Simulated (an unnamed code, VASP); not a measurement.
Two plane-wave programs on MgZn4O

```
CELL_PARAMETERS angstrom
4.05161 0.00000 0.00000
-2.02581 3.50880 0.00000
0.00000 0.00000 9.07632
ATOMIC_POSITIONS crystal
Mg 0.00000 0.00000 0.50000
Zn 0.33333 0.66667 0.33816
Zn 0.66667 0.33333 0.66184
Zn 0.00000 0.00000 0.19567
Zn 0.00000 0.00000 0.80433
O 0.00000 0.00000 0.00000
```

Alike in both runs: functional PBE; k mesh 4 × 4 × 3; occupations gaussian, width 0.2 eV; no spin polarisation.

The unnamed code relaxed the structure, and its values are those at the end. VASP's run is a single point on that final structure, the one shown.

```csv
,VASP,unnamed code
version,VASP 6.6.1,unnamed code
potentials or method,"VASP PAW PBE potentials, release 64 (Mg_sv, Zn, O), cutoff 600 eV","scalar-relativistic, plane waves, PAW"
valence electrons in the cell,64,64
```

```csv
,VASP,unnamed code,unnamed code less VASP
gap on the k mesh at the Fermi level (eV),none,none,-
rms of the force components (eV/Å),0.054,0.019,-0.0353
```

A gap of «none» marks a metal or a gap that the smearing closes.

The k mesh is coarse, so the values compare programs but aren't converged. Noted on VASP's run: the cutoff is short for stress, so the pressure is rough.

Refining the calculation:

There is a fault in the input of the VASP run above. ENCUT = 600 eV leaves little margin over the default cutoff (ENMAX) of the Mg_sv potential. An incomplete basis shows most in the stress, where it acts as a false pressure (Pulay stress), and so also in a relaxed cell. The usual choice for stresses is about 1.3 times the largest ENMAX.

So the calculation was run again with this line in the INCAR, all else as before:

```
ENCUT = 650
```

|  | first run | second run |
| --- | --- | --- |
| pressure (GPa) | 0.03 | -0.02 |
| largest force on an atom (eV/Å) | 0.153 | 0.152 |

Here the changes are small in absolute terms, which could only be known by checking.

Both runs used VASP 6.6.1, the later one in a build with local bug fixes that don't change this comparison.

The programs were launched with these commands:

- VASP: `mpirun -np 1 vasp_std > vasp.out`
- unnamed code: `dft run input.yaml --threads 1 --pin off --max-ram 2560MiB --backend cpu --events-out ev --progress --plain --runs-dir out`
